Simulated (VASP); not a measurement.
# PtSO in VASP: settings compared, part 2 of 2

VASP 6.6.1. The steps go on from the part before.

### 3 Single point, r2SCAN

This run uses another cell than the first one.

POSCAR

```
PtSO
1.0
    3.3419085959      0.0000000000      0.0000000000
   -1.6709542979      2.8941777412      0.0000000000
    0.0000000000      0.0000000000     29.5033824832
Pt O S
1 1 1
Direct
    0.3333333333      0.6666666667      0.3043150598
    0.6666666667      0.3333333333      0.3459200131
    0.6666666667      0.3333333333      0.2649142330
```

INCAR.step1

```
PREC     = Accurate       # precision mode
ENCUT    = 520            # plane-wave cutoff, eV
ISMEAR   = -1             # smearing method
SIGMA    = 0.02           # smearing width, eV
LREAL    = F              # projectors in reciprocal space
LASPH    = T              # aspherical terms in the spheres
NELM     = 80             # most SCF steps
LDIPOL   = T            
IDIPOL   = 3            
DIPOL    = 0.5 0.5 0.305
NBANDS   = 18             # bands
GGA      = PE             # functional
ALGO     = Normal         # electronic algorithm
EDIFF    = 1E-4           # SCF threshold, eV
LWAVE    = T              # write WAVECAR
LCHARG   = F              # write CHGCAR
```

INCAR.step2

```
PREC     = Accurate       # precision mode
ENCUT    = 520            # plane-wave cutoff, eV
EDIFF    = 1E-6           # SCF threshold, eV
ISMEAR   = -1             # smearing method
SIGMA    = 0.02           # smearing width, eV
LREAL    = F              # projectors in reciprocal space
LASPH    = T              # aspherical terms in the spheres
NELM     = 80             # most SCF steps
ALGO     = Normal         # electronic algorithm
ISIF     = 2              # what is computed and relaxed
LWAVE    = F              # write WAVECAR
LCHARG   = F              # write CHGCAR
LDIPOL   = T            
IDIPOL   = 3            
DIPOL    = 0.5 0.5 0.305
METAGGA  = R2SCAN         # meta-GGA
LMIXTAU  = T            
NBANDS   = 18             # bands
ISTART   = 1
```

KPOINTS

```
Automatic mesh
0
Gamma
  12 12 1
```

Potentials or basis: VASP PAW PBE potentials, release 64 (Pt, O, S).

Command:

```bash
cat potpaw_PBE.64/Pt/POTCAR potpaw_PBE.64/O/POTCAR potpaw_PBE.64/S/POTCAR > POTCAR
cp INCAR.step1 INCAR
mpirun -np 1 vasp_std > vasp.out
cp INCAR.step2 INCAR
mpirun -np 1 vasp_std > vasp.out
```

OUTCAR:

```text
PREC = Accurate
   ENCUT = 520
   EDIFF = 1E-6
   ISMEAR = -1
   LREAL = F
   LASPH = T
   NELM = 80
   ISIF = 2
   METAGGA = R2SCAN
   ISTART = 1

 ion  position               nearest neighbor table
   1  0.333  0.667  0.304-   3 2.25   3 2.25   3 2.25   2 2.29   2 2.29   2 2.29
   2  0.667  0.333  0.346-   1 2.29   1 2.29   1 2.29
   3  0.667  0.333  0.265-   1 2.25   1 2.25   1 2.25

  LATTYP: Found a hexagonal cell.
 ALAT       =     3.3419085959
 C/A-ratio  =     8.8283032395

  Lattice vectors:

 A1 = (   3.3419085959,   0.0000000000,   0.0000000000)
 A2 = (  -1.6709542979,   2.8941777412,   0.0000000000)
 A3 = (   0.0000000000,   0.0000000000,  29.5033824832)

Analysis of symmetry for initial positions (statically):
=====================================================================
 Subroutine PRICEL returns:
 Original cell was already a primitive cell.

 Routine SETGRP: Setting up the symmetry group for a
 hexagonal supercell.

 Subroutine GETGRP returns: Found  6 space group operations
 (whereof  6 operations were pure point group operations)
 out of a pool of 24 trial point group operations.

The static configuration has the point symmetry C_3v.

Analysis of symmetry for dynamics (positions and initial velocities):
=====================================================================
 Subroutine PRICEL returns:
 Original cell was already a primitive cell.

 Routine SETGRP: Setting up the symmetry group for a
 hexagonal supercell.

 Subroutine GETGRP returns: Found  6 space group operations
 (whereof  6 operations were pure point group operations)
 out of a pool of 24 trial point group operations.

The dynamic configuration has the point symmetry C_3v.

 Subroutine INISYM returns: Found  6 space group operations
 (whereof  6 operations are pure point group operations),
 and found     1 'primitive' translations

[... 111 lines left out ...]
  volume/ion in A,a.u.               =      95.12       641.90
  Fermi-wavevector in a.u.,A,eV,Ry     =   0.696763  1.316692  6.605342  0.485479
  Thomas-Fermi vector in A             =   1.779904
   LORBIT       =      0    0 simple, 1 ext, 2 COOP (PROOUT), +10 PAW based schemes
   METAGGA = R2SCAN    functional components
   LHFCALC =     F    Hartree Fock is set to
   AEXX    =    0.0000 exact exchange contribution
   IVDW    =     0    specifies the selected vdW correction
   LEPSILON=     F    determine dielectric tensor
   LRPA    =     F    only Hartree local field effects (RPA)
 non-spin polarized calculation
  energy-cutoff  :      520.00
  volume of cell :      285.36
 maximum number of plane-waves:      7708
 NGX is ok and might be reduce to    28
   NGX = 13   NGY = 13   NGZ =109

 number of electron      21.9999999 magnetization

 dipolmoment           0.000000      0.000000      0.181559 electrons x Angstroem

 Free energy of the ion-electron system (eV)
  ---------------------------------------------------
  ext. energy  EPLUGINS =         0.00000000
  ---------------------------------------------------
  free energy    TOTEN  =       -64.38952780 eV

  energy without entropy =      -64.38952779  energy(sigma->0) =      -64.38952780

 E-fermi :  -4.1603     XC(G=0):  -2.1254

 val. band max:       -4.4840549637   @ k =   0.0833   0.0833   0.0000
 cond. band min:      -3.8379090443   @ k =   0.1667   0.1667   0.0000
 fundamental gap:      0.6461459193
 Fermi energy:        -4.1603425572

 k-point     1 :       0.0000    0.0000    0.0000
  band No.  band energies     occupation
      1     -23.0863      2.00000
      2     -20.0536      2.00000
      3     -11.6012      2.00000
      4     -11.0763      2.00000
      5     -11.0763      2.00000
      6      -9.1123      2.00000
[... 376 lines left out ...]
      5      -9.8468      2.00000
      6      -8.9763      2.00000
[... 10 lines left out ...]
     17       5.9530      0.00000
     18       6.0662      0.00000

------------------------ aborting loop because EDIFF is reached ----------------------------------------

 vacuum level on the upper side and lower side of the slab       (xc-potential included)         1.670        -1.666

  FORCE on cell =-STRESS in cart. coord.  units (eV):
  Direction    XX          YY          ZZ          XY          YZ          ZX
  --------------------------------------------------------------------------------------
  -------------------------------------------------------------------------------------
  Total        0.0965537      0.0965537      0.0262265      0.0000000      0.0000000      0.0000000
  in kB        0.5421107      0.5421107      0.1472512      0.0000000      0.0000000      0.0000000
  external PRESSURE =       0.4104909 kB  Pullay stress =       0.0000000 kB

 VOLUME and BASIS-vectors are now :
 -----------------------------------------------------------------------------
  energy-cutoff  :      520.00
  volume of cell :      285.36
      direct lattice vectors                 reciprocal lattice vectors
     3.341908596  0.000000000  0.000000000     0.299230207  0.172760640  0.000000000
    -1.670954298  2.894177741  0.000000000     0.000000000  0.345521281  0.000000000
     0.000000000  0.000000000 29.503382483     0.000000000  0.000000000  0.033894419

 POSITION                                       TOTAL-FORCE (eV/Angst)
 -----------------------------------------------------------------------------------
     -0.00000      1.92945      8.97832         0.000000     -0.000000     -0.034547
      1.67095      0.96473     10.20581        -0.000000     -0.000000      0.040072
      1.67095      0.96473      7.81587        -0.000000      0.000000     -0.005525
 -----------------------------------------------------------------------------------
    total drift:                                0.000001     -0.000000     -0.000081

  FREE ENERGIE OF THE ION-ELECTRON SYSTEM (eV)
  ---------------------------------------------------
  free  energy   TOTEN  =       -64.3895278032 eV

  energy  without entropy=      -64.3895277941  energy(sigma->0) =      -64.38952780

 vacuum level on the upper side and lower side of the slab         3.648         0.252
```

OUTCAR.step1:

```text
PREC = Accurate
   ENCUT = 520
   ISMEAR = -1
   LREAL = F
   LASPH = T
   NELM = 80
   GGA = PE
   EDIFF = 1E-4

 ion  position               nearest neighbor table
[... 618 lines left out ...]
      1.67095      0.96473     10.20581        -0.000000     -0.000000      0.251223
      1.67095      0.96473      7.81587         0.000000      0.000000     -0.272389
 -----------------------------------------------------------------------------------
    total drift:                                0.000000      0.000000     -0.002225

  FREE ENERGIE OF THE ION-ELECTRON SYSTEM (eV)
  ---------------------------------------------------
  free  energy   TOTEN  =       -14.1603369068 eV

  energy  without entropy=      -14.1603365342  energy(sigma->0) =      -14.16033672

 vacuum level on the upper side and lower side of the slab         3.488         0.377
```

Run time: 14 min. Hardware: 1 thread of Intel Xeon Platinum 8259CL at 2.50GHz (Skylake/Cascade Lake), shared host; peak memory 0.51 GiB.

What came out:

```yaml
Free_energy: -64.3895 eV
Largest_force: 0.040 eV/Å
Band_gap_on_the_k_mesh: 0.65 eV (least direct gap 0.86 eV)
```

Forces on the atoms (eV/Å):
```
Pt   0.000  0.000 -0.035
O    0.000  0.000  0.040
S    0.000  0.000 -0.006
```

Caveat: the PAW data sets were made with another functional, which shifts forces and pressure a little; spin-orbit coupling is left out, which moves the levels of the heavy elements.

### 4 Single point, r2SCAN

This run uses another cell than the first one.

POSCAR is that of step 3.

INCAR.step1

```
SYSTEM = PtSO
PREC     = Accurate       ! precision mode
ENCUT    = 520            ! plane-wave cutoff, eV
ISMEAR   = 0              ! smearing method
SIGMA    = 0.01           ! smearing width, eV
LREAL    = .False.        ! projectors in reciprocal space
LASPH    = .True.         ! aspherical terms in the spheres
NELM     = 100            ! most SCF steps
LDIPOL   = .True.       
IDIPOL   = 3            
DIPOL    = 0.5 0.5 0.305
NBANDS   = 18             ! bands
GGA      = PE             ! functional
ALGO     = Normal         ! electronic algorithm
EDIFF    = 1E-4           ! SCF threshold, eV
LWAVE    = .True.         ! write WAVECAR
LCHARG   = .False.        ! write CHGCAR
```

INCAR.step2

```
SYSTEM = PtSO
PREC     = Accurate       ! precision mode
ENCUT    = 520            ! plane-wave cutoff, eV
EDIFF    = 1E-7           ! SCF threshold, eV
ISMEAR   = 0              ! smearing method
SIGMA    = 0.01           ! smearing width, eV
LREAL    = .False.        ! projectors in reciprocal space
LASPH    = .True.         ! aspherical terms in the spheres
NELM     = 100            ! most SCF steps
ALGO     = Normal         ! electronic algorithm
ISIF     = 2              ! what is computed and relaxed
LWAVE    = .False.        ! write WAVECAR
LCHARG   = .False.        ! write CHGCAR
LDIPOL   = .True.       
IDIPOL   = 3            
DIPOL    = 0.5 0.5 0.305
METAGGA  = R2SCAN         ! meta-GGA
LMIXTAU  = .True.       
NBANDS   = 18             ! bands
ISTART   = 1
```

KPOINTS

```
regular mesh
0
Gamma
  12 12 1
  0 0 0
```

Command:

```bash
cat potpaw_PBE.64/Pt/POTCAR potpaw_PBE.64/O/POTCAR potpaw_PBE.64/S/POTCAR > POTCAR
cp INCAR.step1 INCAR
mpirun -np 1 vasp_std > vasp.out
cp INCAR.step2 INCAR
mpirun -np 1 vasp_std > vasp.out
```

Run time: 22 min. Hardware: 1 thread of Intel Xeon Platinum 8259CL at 2.50GHz (Skylake/Cascade Lake), shared host; peak memory 0.52 GiB.

Results (log left out):

```
Free energy            : -64.3895 eV
Largest force          : 0.040 eV/Å
Band gap on the k mesh : 0.65 eV (least direct gap 0.86 eV)
```

Forces in eV/Å, atoms in the order of the input:
```
Pt   0.000  0.000 -0.035
O    0.000  0.000  0.040
S    0.000  0.000 -0.005
```

Levels at points of the mesh, in eV from the valence-band top:
| k point | band 9 | band 10 | band 11 | band 12 | band 13 | band 14 |
| --- | --- | --- | --- | --- | --- | --- |
| (0.00, 0.00, 0.00) | -0.83 | -0.05 | -0.05 | 1.64 | 1.64 | 3.38 |
| (0.50, 0.00, 0.00) | -2.09 | -1.74 | -1.41 | 1.21 | 1.90 | 5.20 |

Caveat: the PAW data sets were made with another functional, which shifts forces and pressure a little; spin-orbit coupling is left out, which moves the levels of the heavy elements.

### 5 Overview

| task | level | cell | cutoff (eV) | smearing | gap on the mesh (eV) | largest force (eV/Å) |
| --- | --- | --- | --- | --- | --- | --- |
| relaxation of cell and atoms | PBE | relaxed from a = 2.921, b = 2.921, c = 18.000 Å, angles 90.0, 90.0, 120.0°, 3 atoms, atomic positions A | 600 | fermi-dirac 0.02 eV | 0.57 | - |
| single point | r2SCAN | a = 3.342, b = 3.342, c = 29.503 Å, angles 90.0, 90.0, 120.0°, 3 atoms, atomic positions B | 520 | fermi-dirac 0.02 eV | 0.65 | 0.04 |
| single point | r2SCAN | a = 3.342, b = 3.342, c = 29.503 Å, angles 90.0, 90.0, 120.0°, 3 atoms, atomic positions B | 520 | gaussian 0.01 eV | 0.65 | 0.04 |

Alike in all rows: potentials or basis VASP PAW PBE potentials, release 64 (Pt, O, S); no spin polarisation; k mesh 12 × 12 × 1.

Caveats: spin-orbit coupling is left out, which moves the levels of the heavy elements; the PAW data sets were made with another functional, which shifts forces and pressure a little (at least some runs); the relaxation moved the vacuum too, so the length across it says nothing of the material (at least some runs).

Total energies depend on the potentials used, so only differences within one code and one set of settings carry meaning.

Refining the calculation:

There is a fault in the input of one of the VASP runs behind these results (PtSO, PBE, 12×12×1 mesh; its input isn't in this part, but step 5 uses its results). ISIF = 3 relaxes the whole cell, including the vector across the vacuum. That length has no physical value to relax to, so the relaxed volume means nothing, and if the vacuum shrinks the periodic images begin to interact. Only the in-plane vectors should relax.

So the calculation was run again with this line in the INCAR, all else as before:

```
LATTICE_CONSTRAINTS = .TRUE. .TRUE. .FALSE.
```

|  | first run | second run |
| --- | --- | --- |
| length of the vector across the vacuum (Å) | 16.049 | 18.000 |
| relaxed length of the first cell vector (Å) | 3.392 | 3.390 |
| relaxed length of the second cell vector (Å) | 3.392 | 3.390 |
| gap on the k mesh (eV) | 0.57 | 0.56 |

The first run's third vector and volume are artefacts of the relaxation. The in-plane vectors agree to 0.002 Å, so those stand.

Both runs used VASP 6.6.1, the later one in a build with local bug fixes that don't change this comparison. The second took 13 min on one core of an Intel Xeon 6975P-C, on a shared host.
